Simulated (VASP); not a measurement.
# BeSi: a set of VASP runs, part 2 of 3

Aim: see what BeSi gives as the level of theory, the job and the settings change. The cell is invented: other elements were put on sites of a known structure type. It may not be a known or stable phase.

VASP 6.6.1, plane waves and PAW; the level of theory is named at each step.

So far, pressure (GPa): step 2 (relaxation of the start cell) -0.0180; step 3 (second relaxation) -0.0213.

## Step 5: Energy against volume, from ASE (revPBE + D4)

This step: revPBE with D4; plane waves and PAW (Be, Si); invented cell (VASP 6.6.1).

An ASE loop scales the volume and fits the energies, which gives the bulk modulus from energies alone. revPBE by itself binds more weakly than PBE and expands cells; dispersion terms fitted to it are the larger for that. A dispersion term adds the long-range attraction that semilocal functionals lack. D4 lets the coefficients depend on atomic charges too.

File run.py:

```python
import numpy as np
from ase.calculators.vasp import Vasp
from ase.io import read
from ase.eos import EquationOfState
from ase.units import GPa

atoms = read('BeSi.cif')

calc = Vasp(
    xc='revpbe',
    pp='PBE',
    prec='Accurate',
    encut=400,
    ediff=1e-06,
    nelm=100,
    ismear=-1,
    sigma=0.02,
    lreal=False,
    algo='Normal',
    ivdw=13,
    lorbit=11,
    lwave=False,
    lcharg=False,
    isif=2,
    pp_version='64',
    setups={'Be': '', 'Si': ''},
    kpts=(7, 7, 7),
    gamma=True,
    txt='vasp.out',
)
atoms.calc = calc

cell, volumes, energies = atoms.get_cell(), [], []
for x in [0.94, 0.96, 0.98, 1.0, 1.02, 1.04, 1.06]:
    atoms.set_cell(cell * x ** (1 / 3), scale_atoms=True)
    volumes.append(atoms.get_volume())
    energies.append(atoms.get_potential_energy())
    print(f"{x:.2f}  V = {volumes[-1]:.4f} A^3  E = {energies[-1]:.6f} eV")
v0, e0, b0 = EquationOfState(volumes, energies, eos="birchmurnaghan").fit()
print(f"V0 = {v0:.4f} A^3  E0 = {e0:.6f} eV  B0 = {b0 / GPa:.2f} GPa")
```

File BeSi.cif:

```cif
data_BeSi
_cell_length_a 2.82925144
_cell_length_b 2.82925144
_cell_length_c 2.82925144
_cell_angle_alpha 90.00000000
_cell_angle_beta 90.00000000
_cell_angle_gamma 90.00000000
_space_group_name_H-M_alt 'P1'
_space_group_name_Hall 'P 1'
_space_group_IT_number 1
loop_
_space_group_symop_operation_xyz
'x,y,z'
loop_
_atom_site_label
_atom_site_type_symbol
_atom_site_symmetry_multiplicity
_atom_site_Wyckoff_symbol
_atom_site_fract_x
_atom_site_fract_y
_atom_site_fract_z
_atom_site_occupancy
Be1 Be 1 a 0.5000000000 0.5000000000 0.5000000000 1
Si1 Si 1 a 0.0000000000 0.0000000000 0.0000000000 1
```

Potentials, in the order of the species: Be and Si (PBE family, release 64).

Run with:

```bash
$ export ASE_VASP_COMMAND="mpirun -np 1 vasp_std"
$ python run.py
```

What it wrote:

```text
<dir> UserWarning: The minimum volume of your fit is not in your volumes.  You may not have a minimum in your dataset!
  warnings.warn(
0.94  V = 21.2884 A^3  E = -8.793195 eV
0.96  V = 21.7413 A^3  E = -8.785794 eV
0.98  V = 22.1943 A^3  E = -8.771961 eV
1.00  V = 22.6472 A^3  E = -8.754998 eV
1.02  V = 23.1002 A^3  E = -8.738740 eV
1.04  V = 23.5531 A^3  E = -8.718233 eV
1.06  V = 24.0060 A^3  E = -8.695666 eV
V0 = 20.7291 A^3  E0 = -8.797816 eV  B0 = 96.97 GPa
```

The job ended after 33 s (1 MPI rank of AMD EPYC 7R43, shared host; peak memory 0.08 GiB).

The INCAR that ASE wrote:

```
ENCUT = 400.000000
SIGMA = 0.020000
EDIFF = 1.00e-06
ALGO = Normal
GGA = RE
PREC = Accurate
ISIF = 2
ISMEAR = -1
LORBIT = 11
NELM = 100
IVDW = 13
LCHARG = .FALSE.
LWAVE = .FALSE.
LREAL = .FALSE.
```

The KPOINTS that ASE wrote:

```
KPOINTS created by Atomic Simulation Environment
0
Gamma
7 7 7
0 0 0
```

VASP's own log, vasp.out (the last of its runs):

```text
[banner, memory and clock lines left out]
running    1 mpi-ranks, on    1 nodes
 distrk:  each k-point on    1 cores,    1 groups
 distr:  one band on    1 cores,    1 groups

 POSCAR found type information on POSCAR BeSi
 POSCAR found :  2 types and       2 ions
|                                                                             |
|               ----> ADVICE to this user running VASP <----                  |
|                                                                             |
|     You enforced a specific xc type in the INCAR file but a different       |
|     [... a line on the potential file left out ...]
|     I HOPE YOU KNOW WHAT YOU ARE DOING!                                     |
|                                                                             |

 LDA part: xc-table for (Slater+PW92), standard interpolation
 POSCAR, INCAR and KPOINTS ok, starting setup
 FFT: planning ... GRIDC
 FFT: planning ... GRID_SOFT
 FFT: planning ... GRID
 WAVECAR not read
 WARNING: random wavefunctions but no delay for mixing, default for NELMDL
 entering main loop
       N       E                     dE             d eps       ncg     rms          rms(c)
DAV:   1    -0.179282229512E+00   -0.17928E+00   -0.23176E+03   280   0.546E+02
DAV:   2    -0.769695187764E+01   -0.75177E+01   -0.72659E+01   434   0.632E+01
DAV:   3    -0.779669366641E+01   -0.99742E-01   -0.99734E-01   364   0.737E+00
DAV:   4    -0.779732194279E+01   -0.62828E-03   -0.62828E-03   413   0.498E-01
DAV:   5    -0.779732224321E+01   -0.30042E-06   -0.30002E-06   357   0.102E-02    0.339E+00
DAV:   6    -0.775991578589E+01    0.37406E-01   -0.43545E-02   406   0.105E+00    0.183E+00
DAV:   7    -0.774761091206E+01    0.12305E-01   -0.29070E-02   371   0.863E-01    0.198E-01
DAV:   8    -0.774703221907E+01    0.57869E-03   -0.89134E-04   392   0.212E-01    0.560E-02
DAV:   9    -0.774701539201E+01    0.16827E-04   -0.30325E-05   413   0.407E-02    0.243E-02
DAV:  10    -0.774701331277E+01    0.20792E-05   -0.62228E-06   378   0.134E-02    0.255E-03
DAV:  11    -0.774701333218E+01   -0.19411E-07   -0.68973E-08   203   0.234E-03
   1 F= -.86966896E+01 E0= -.86956662E+01  d E =-.204677E-02
```

From OUTCAR (step 5):

```text
   ENCUT  =  400.0 eV  29.40 Ry    5.42 a.u.   4.70  4.70  4.70*2*pi/ulx,y,z

   NELECT =       6.0000    total number of electrons

 E-fermi :   8.4649

 k-point     1 :       0.0000    0.0000    0.0000
  band No.  band energies     occupation
      1      -4.6704      2.00000
      2       9.9269      0.00000
      3       9.9269      0.00000
      4       9.9269      0.00000
      5      13.0306      0.00000
      6      13.0306      0.00000
    ...

  DFT-D4 for vdW energy calculation

  Edisp (eV):   -0.94968

  Total      -1.28005    -1.28005    -1.28005    -0.00000    -0.00000     0.00000
  in kB     -85.43131   -85.43131   -85.43131    -0.00000    -0.00000     0.00000
  external pressure =      -85.43 kB  Pullay stress =        0.00 kB

 POSITION                                       TOTAL-FORCE (eV/Angst)
 -----------------------------------------------------------------------------------
      1.44237      1.44237      1.44237         0.000000      0.000000      0.000000
      0.00000      0.00000      0.00000         0.000000      0.000000      0.000000
 -----------------------------------------------------------------------------------
    total drift:                               -0.000000      0.000000     -0.000000

  FREE ENERGIE OF THE ION-ELECTRON SYSTEM (eV)
  ---------------------------------------------------
  free  energy   TOTEN  =        -8.6966895945 eV

  energy  without entropy=       -8.6946428245  energy(sigma->0) =       -8.69566621

[... 3 parts as in an earlier step ...]

[... 13 further parts left out ...]
```

The PAW data sets were made with PBE, which is usual practice but a small mismatch for other functionals.

## Step 6: Full relaxation (RPBE, cell expanded, through ASE), changed input

This step: RPBE, spin-polarised from a ferromagnetic start; plane waves and PAW (Be_sv, Si); invented cell (VASP 6.6.1).

Properties are meant for the cell that this level of theory prefers, so cell and atoms are relaxed first (ISIF = 3) until forces and stress are small; EDIFFG sets the threshold. RPBE by itself binds more weakly than PBE and expands cells. Some settings are moved from the usual, to see what they do.

File run.py:

```python
import numpy as np
from ase.calculators.vasp import Vasp
from ase.io import read

atoms = read('BeSi.xyz')

calc = Vasp(
    xc='rpbe',
    pp='PBE',
    prec='Accurate',
    encut=300,
    ediff=1e-06,
    nelm=100,
    ismear=0,
    sigma=0.01,
    lreal=False,
    algo='Normal',
    ispin=2,
    lorbit=11,
    lwave=False,
    lcharg=False,
    ibrion=2,
    nsw=60,
    isif=3,
    ediffg=-0.02,
    pp_version='64',
    setups={'Be': '_sv', 'Si': ''},
    kpts=(7, 7, 7),
    gamma=True,
    txt='vasp.out',
    magmom=[0.5, 0.0],
)
atoms.calc = calc

print("energy (eV):", round(atoms.get_potential_energy(), 6))
print("Fermi level (eV):", round(calc.get_fermi_level(), 4))
print("forces (eV/A):")
print(np.round(atoms.get_forces(), 4))
print("stress (GPa, Voigt, tension positive):", np.round(atoms.get_stress() * 160.21766, 3))
print("magnetic moment (muB):", round(atoms.get_magnetic_moment(), 3))
print("cell (A, degrees):", np.round(atoms.cell.cellpar(), 4))
print("volume (A^3):", round(atoms.get_volume(), 4))
print("positions:")
print(np.round(atoms.get_scaled_positions(), 5))
```

File BeSi.xyz:

```xyz
2
Lattice="2.9641771738 0.0000000000 0.0000000000 0.0000000000 2.9641771738 0.0000000000 0.0000000000 0.0000000000 2.9641771738" Properties=species:S:1:pos:R:3 pbc="T T T"
Be     1.4820885869      1.4820885869      1.4820885869
Si     0.0000000000      0.0000000000      0.0000000000
```

PAW data sets: Be_sv and Si (PBE family, release 64).

What it wrote:

```text
energy (eV): -7.656237
Fermi level (eV): 8.3908
forces (eV/A):
[[-0.  0.  0.]
 [ 0. -0.  0.]]
stress (GPa, Voigt, tension positive): [-0.097 -0.097 -0.097 -0.     0.    -0.   ]
magnetic moment (muB): 0.047
cell (A, degrees): [ 2.843  2.843  2.843 90.    90.    90.   ]
volume (A^3): 22.9786
positions:
[[0.5 0.5 0.5]
 [0.  0.  0. ]]
```

It took 13 s on 1 MPI rank; peak memory 0.08 GiB.

The INCAR that ASE wrote:

```
ENCUT = 300.000000
SIGMA = 0.010000
EDIFF = 1.00e-06
EDIFFG = -2.00e-02
ALGO = Normal
GGA = RP
PREC = Accurate
IBRION = 2
ISIF = 3
ISMEAR = 0
ISPIN = 2
LORBIT = 11
NELM = 100
NSW = 60
MAGMOM = 1*0.5000 1*0.0000
LCHARG = .FALSE.
LWAVE = .FALSE.
LREAL = .FALSE.
```

ASE turned this into the KPOINTS:

```
KPOINTS created by Atomic Simulation Environment
0
Gamma
7 7 7
0 0 0
```

vasp.out:

```text
[banner, memory and clock lines left out]
running    1 mpi-ranks, on    1 nodes
 distrk:  each k-point on    1 cores,    1 groups
 distr:  one band on    1 cores,    1 groups

 POSCAR found type information on POSCAR BeSi
 POSCAR found :  2 types and       2 ions
 [... a notice as in an earlier step ...]

 LDA part: xc-table for (Slater+PW92), standard interpolation
 POSCAR, INCAR and KPOINTS ok, starting setup
 FFT: planning ... GRIDC
 FFT: planning ... GRID_SOFT
 FFT: planning ... GRID
 WAVECAR not read
 entering main loop
       N       E                     dE             d eps       ncg     rms          rms(c)
DAV:   1    -0.100189441263E+01   -0.10019E+01   -0.41472E+03   640   0.864E+02
DAV:   2    -0.733076996033E+01   -0.63289E+01   -0.62244E+01   848   0.705E+01
DAV:   3    -0.741085204577E+01   -0.80082E-01   -0.80082E-01   816   0.868E+00
DAV:   4    -0.741151205557E+01   -0.66001E-03   -0.66001E-03   928   0.628E-01
DAV:   5    -0.741152583673E+01   -0.13781E-04   -0.13781E-04   824   0.626E-02    0.543E+00
DAV:   6    -0.746588278029E+01   -0.54357E-01   -0.94206E-02   752   0.593E+00    0.280E+00
DAV:   7    -0.755612417160E+01   -0.90241E-01   -0.19594E-02   760   0.288E+00    0.120E+00
DAV:   8    -0.755521300565E+01    0.91117E-03   -0.94537E-03   664   0.910E-01    0.169E-01
DAV:   9    -0.755595192409E+01   -0.73892E-03   -0.71985E-04   760   0.265E-01    0.915E-02
DAV:  10    -0.755596187269E+01   -0.99486E-05   -0.89059E-05   816   0.822E-02    0.445E-02
DAV:  11    -0.755599054904E+01   -0.28676E-04   -0.16745E-05   816   0.359E-02    0.136E-02
DAV:  12    -0.755598979635E+01    0.75269E-06   -0.32601E-06   744   0.158E-02
   1 F= -.75559898E+01 E0= -.75558998E+01  d E =-.755599E+01  mag=     0.0466
 curvature:   0.00 expect dE= 0.000E+00 dE for cont linesearch  0.000E+00
 trial: gam= 0.00000 g(F)=  0.000E+00 g(S)=  0.197E+00 ort = 0.000E+00 (trialstep = 0.100E+01)
 search vector abs. value=  0.197E+00
 bond charge predicted
       N       E                     dE             d eps       ncg     rms          rms(c)
DAV:   1    -0.774945564969E+01   -0.19347E+00   -0.35295E+00   720   0.331E+01    0.328E+00
DAV:   2    -0.767694343796E+01    0.72512E-01   -0.82847E-02   784   0.310E+00    0.181E+00
DAV:   3    -0.765705641060E+01    0.19887E-01   -0.57737E-02   808   0.205E+00    0.363E-01
DAV:   4    -0.765639549338E+01    0.66092E-03   -0.33573E-03   760   0.532E-01    0.203E-01
DAV:   5    -0.765623041239E+01    0.16508E-03   -0.45415E-04   872   0.220E-01    0.746E-02
DAV:   6    -0.765627118032E+01   -0.40768E-04   -0.52318E-05   784   0.667E-02    0.324E-02
DAV:   7    -0.765627297781E+01   -0.17975E-05   -0.74054E-06   896   0.231E-02    0.118E-02
DAV:   8    -0.765627309404E+01   -0.11623E-06   -0.45987E-07   344   0.886E-03
   2 F= -.76562731E+01 E0= -.76561831E+01  d E =-.100283E+00  mag=     0.0466
 trial-energy change:   -0.100283  1 .order   -0.101014   -0.196846   -0.005183
 step:   1.0277(harm=  1.0270)  dis= 0.00000  next Energy=    -7.656345 (dE=-0.100E+00)
 bond charge predicted
       N       E                     dE             d eps       ncg     rms          rms(c)
DAV:   1    -0.765639417086E+01   -0.12119E-03   -0.27962E-03   704   0.975E-01    0.902E-02
DAV:   2    -0.765634797588E+01    0.46195E-04   -0.60233E-05   728   0.861E-02    0.508E-02
DAV:   3    -0.765632658541E+01    0.21390E-04   -0.49566E-05   792   0.585E-02    0.940E-03
DAV:   4    -0.765632668979E+01   -0.10438E-06   -0.11226E-06   608   0.135E-02
   3 F= -.76563267E+01 E0= -.76562367E+01  d E =-.100337E+00  mag=     0.0466
 curvature:  -0.51 expect dE=-0.722E-05 dE for cont linesearch -0.722E-05
 trial: gam= 0.00000 g(F)=  0.409E-65 g(S)=  0.141E-04 ort =-0.166E-02 (trialstep = 0.101E+01)
 search vector abs. value=  0.141E-04
 reached required accuracy - stopping structural energy minimisation
```

From OUTCAR (step 6):

```text
   k-points           NKPTS =     20   k-points in BZ     NKDIM =     20   number of bands    NBANDS=      8

   ENCUT  =  300.0 eV  22.05 Ry    4.70 a.u.   4.19  4.19  4.19*2*pi/ulx,y,z

   NELECT =       8.0000    total number of electrons

 E-fermi :   8.3908

 spin component 1
 k-point     1 :       0.0000    0.0000    0.0000
  band No.  band energies     occupation
      1     -93.0521      1.00000
      2      -5.1902      1.00000
      3       9.8101      0.00000
      4       9.8101      0.00000
      5       9.8101      0.00000
      6      12.8233      0.00000
      7      12.8233      0.00000
    ...

 k-point     2 :       0.1429    0.0000    0.0000
  band No.  band energies     occupation
      1     -93.0508      1.00000
      2      -4.8566      1.00000
      3       6.9684      1.00000
      4      10.1480      0.00000
      5      10.1480      0.00000
      6      13.1654      0.00000
      7      15.1379      0.00000
      8      17.7261      0.00000

  Total        0.0139435      0.0139435      0.0139435     -0.0000000     -0.0000000     -0.0000000
  in kB        0.9722035      0.9722035      0.9722035     -0.0000000     -0.0000000     -0.0000000
  external PRESSURE =       0.9722035 kB  Pullay stress =       0.0000000 kB

 POSITION                                       TOTAL-FORCE (eV/Angst)
 -----------------------------------------------------------------------------------
      1.42149      1.42149      1.42149        -0.000000      0.000000      0.000000
      0.00000      0.00000      0.00000         0.000000     -0.000000      0.000000
 -----------------------------------------------------------------------------------
    total drift:                                0.000000     -0.000000     -0.000000

  FREE ENERGIE OF THE ION-ELECTRON SYSTEM (eV)
  ---------------------------------------------------
  free  energy   TOTEN  =        -7.6563266898 eV

  energy  without entropy=       -7.6561467885  energy(sigma->0) =       -7.65623674

 magnetization (x)
# of ion       s       p       d       tot
------------------------------------------
    1        0.002   0.004   0.000   0.007
    2        0.015   0.005   0.000   0.019
--------------------------------------------------
tot          0.017   0.009   0.000   0.026

[... 5 parts as in an earlier step ...]

[... 16 further parts left out ...]
```

CONTCAR:

```
Be Si
   1.00000000000000
     2.8429859878298687   -0.0000000000000000   -0.0000000000000000
     0.0000000000000000    2.8429859878298687   -0.0000000000000000
     0.0000000000000000    0.0000000000000000    2.8429859878298687
  Be              Si
     1     1
Direct
     0.5000000000000000    0.5000000000000000    0.5000000000000000
     0.0000000000000000    0.0000000000000000    0.0000000000000000
```

The run converged; its settings lie outside those of the reference runs, so its numbers are set aside.

Settings moved from the usual: EDIFFG = -0.02 and ENCUT = 300.

## Going back: the volumes don't enclose the minimum

The output of the script in step 5 has a warning from the fit:

```text
UserWarning: The minimum volume of your fit is not in your volumes.  You may not have a minimum in your dataset!
```

The volumes run from 21.29 to 24.01 Å³, and the fitted minimum lies outside them, so V0 and B0 are extrapolated. The series was run again and carried on in the same steps to smaller cells, 22 single points in all with the same INCAR and KPOINTS. As before, the given cell is only scaled. These are the seven round the lowest energy:

| volume (Å³) | energy (eV) |
| --- | --- |
| 19.4768 | -8.743708 |
| 19.9297 | -8.769696 |
| 20.3826 | -8.785970 |
| 20.8355 | -8.793522 |
| 21.2884 | -8.793195 |
| 21.7413 | -8.785794 |
| 22.1942 | -8.771964 |

A Birch-Murnaghan fit through them gives V0 = 21.04 Å³ and B0 = 123.3 GPa, where the first fit had 20.73 Å³ and 97.0 GPa. The inner five points alone give 21.04 Å³ and 123.2 GPa, which shows how firm the fit is. The first series took 33 s, and the extended one 89 s. The first run was on 1 MPI rank of AMD EPYC 7R43 (Zen 3), shared host. The new runs used another build of VASP 6.6.1, on 1 MPI rank of AMD EPYC (Zen 4) in a virtual machine, shared host.

(Continued in part 3 of 3.)

[Lines on the potential files, build, host, timing and source positions are cut from VASP's logs without a mark.]

[Logs are printed without paths, hosts, clocks, repeated set-up lines and the standing remarks that a program may print on its own settings, such as how far it seeks lower states.]

[Hosts, paths, dates, database ids (printed as entryN), source tags and the programs' standing remarks are cut or masked in the printed files.]

[In band tables of VASP the shares of atoms and orbitals are scaled to a sum of 1 inside the atoms' spheres.]
